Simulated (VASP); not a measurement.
Set up this calculation in VASP 6.6.1, as the native input.

| Property | Result |
| --- | --- |
| Task | relaxation of cell and atoms |
| Functional | optB88-vdW |
| Potentials or basis | VASP PAW PBE potentials, release 64 (Sb, W_sv) |
| Cutoff | 600 eV |
| k mesh | 7 × 7 × 7 |
| Occupations | fermi-dirac, width 0.05 eV |
| Spin | no spin polarisation |
| Further INCAR settings | ALGO = Fast; EDIFF = 1e-06; IBRION = 2; EDIFFG = -0.02; NSW = 60; ISIF = 3 |

The structure of SbW2 lies in POSCAR:

```
SbW2
1.0
    0.0000000000      3.1330100000      3.1330100000
    3.1330100000      0.0000000000      3.1330100000
    3.1330100000      3.1330100000      0.0000000000
Sb W
1 2
Direct
    0.5000000000      0.5000000000      0.5000000000
    0.2500000000      0.2500000000      0.2500000000
    0.7500000000      0.7500000000      0.7500000000
```

The cell was built by a generator and needn't be a form met in nature.

The input as run:

INCAR

```
SYSTEM = SbW2
  PREC = Accurate
  ENCUT = 600
  EDIFF = 1E-6
  ISMEAR = -1
  SIGMA = 0.05
  LREAL = .False.
  LASPH = .True.
  NELM = 100
  ALGO = Fast
  ISIF = 3
  LWAVE = .False.
  LCHARG = .False.
  GGA = BO
  LUSE_VDW = .True.
  AGGAC = 0.0
  PARAM1 = 0.1833333333
  PARAM2 = 0.22
  IBRION = 2
  NSW = 60
  EDIFFG = -0.02
```

KPOINTS

```
regular mesh
0
Gamma
  7 7 7
  0 0 0
```

Potentials or basis: VASP PAW PBE potentials, release 64 (Sb, W_sv).

Run with:

```console
$ cat potpaw_PBE.64/Sb/POTCAR potpaw_PBE.64/W_sv/POTCAR > POTCAR
$ mpirun -np 1 vasp_std > vasp.out
```

Results of the run:

| Quantity | Value |
| --- | --- |
| Relaxed volume | 20.59 Å³/atom |
| Relaxed cell | a = 4.437 Å, b = 4.437 Å, c = 4.437 Å, α = 60.00°, β = 60.00°, γ = 60.00° |
| Space group after relaxing (to 0.05 Å) | Fm-3m (No. 225) |
| Energy gained by relaxing | 0.2 meV/atom |
| Ionic steps | 3 |
| Pressure after relaxing | 0.0 GPa |

Caveat: the PAW data sets were made with another functional, which shifts forces and pressure a little.

Wall time 3 min on 1 thread of Intel(R) Xeon(R) 6975P-C (Granite Rapids), with other jobs on the host, peak memory 0.48 GiB.

A closer look at the VASP input:

There is a warning in the output of the VASP run above:

```
Your highest band is occupied at some k-points! Unless you are
performing a calculation for an insulator or semiconductor, without
unoccupied bands, you have included TOO FEW BANDS!! Please increase
the parameter NBANDS in file INCAR to ensure that the highest band
is unoccupied at all k-points. It is always recommended to include
a few unoccupied bands to accelerate the convergence of
molecular-dynamics runs (even for insulators or semiconductors),
since the presence of unoccupied bands improves wavefunction
prediction and helps to suppress 'band-crossings'.
```

With 20 bands the highest one wasn't always empty. A run without an empty band can't tell whether further states should be occupied, and if they should, its results are off.

So the calculation was run again with this line in the INCAR, and nothing else changed:

```
NBANDS = 28
```

The warning no longer appears.

|  | first run | second run |
| --- | --- | --- |
| relaxed volume per atom (Å³) | 20.59 | 20.59 |
| relaxed length of the first cell vector (Å) | 4.437 | 4.437 |

Here the values hardly move, which could only be known by checking.

Both runs used VASP 6.6.1, the later one in a build with local bug fixes. The second took 14 min on one core of an Intel Xeon 6975P-C, on a shared host.
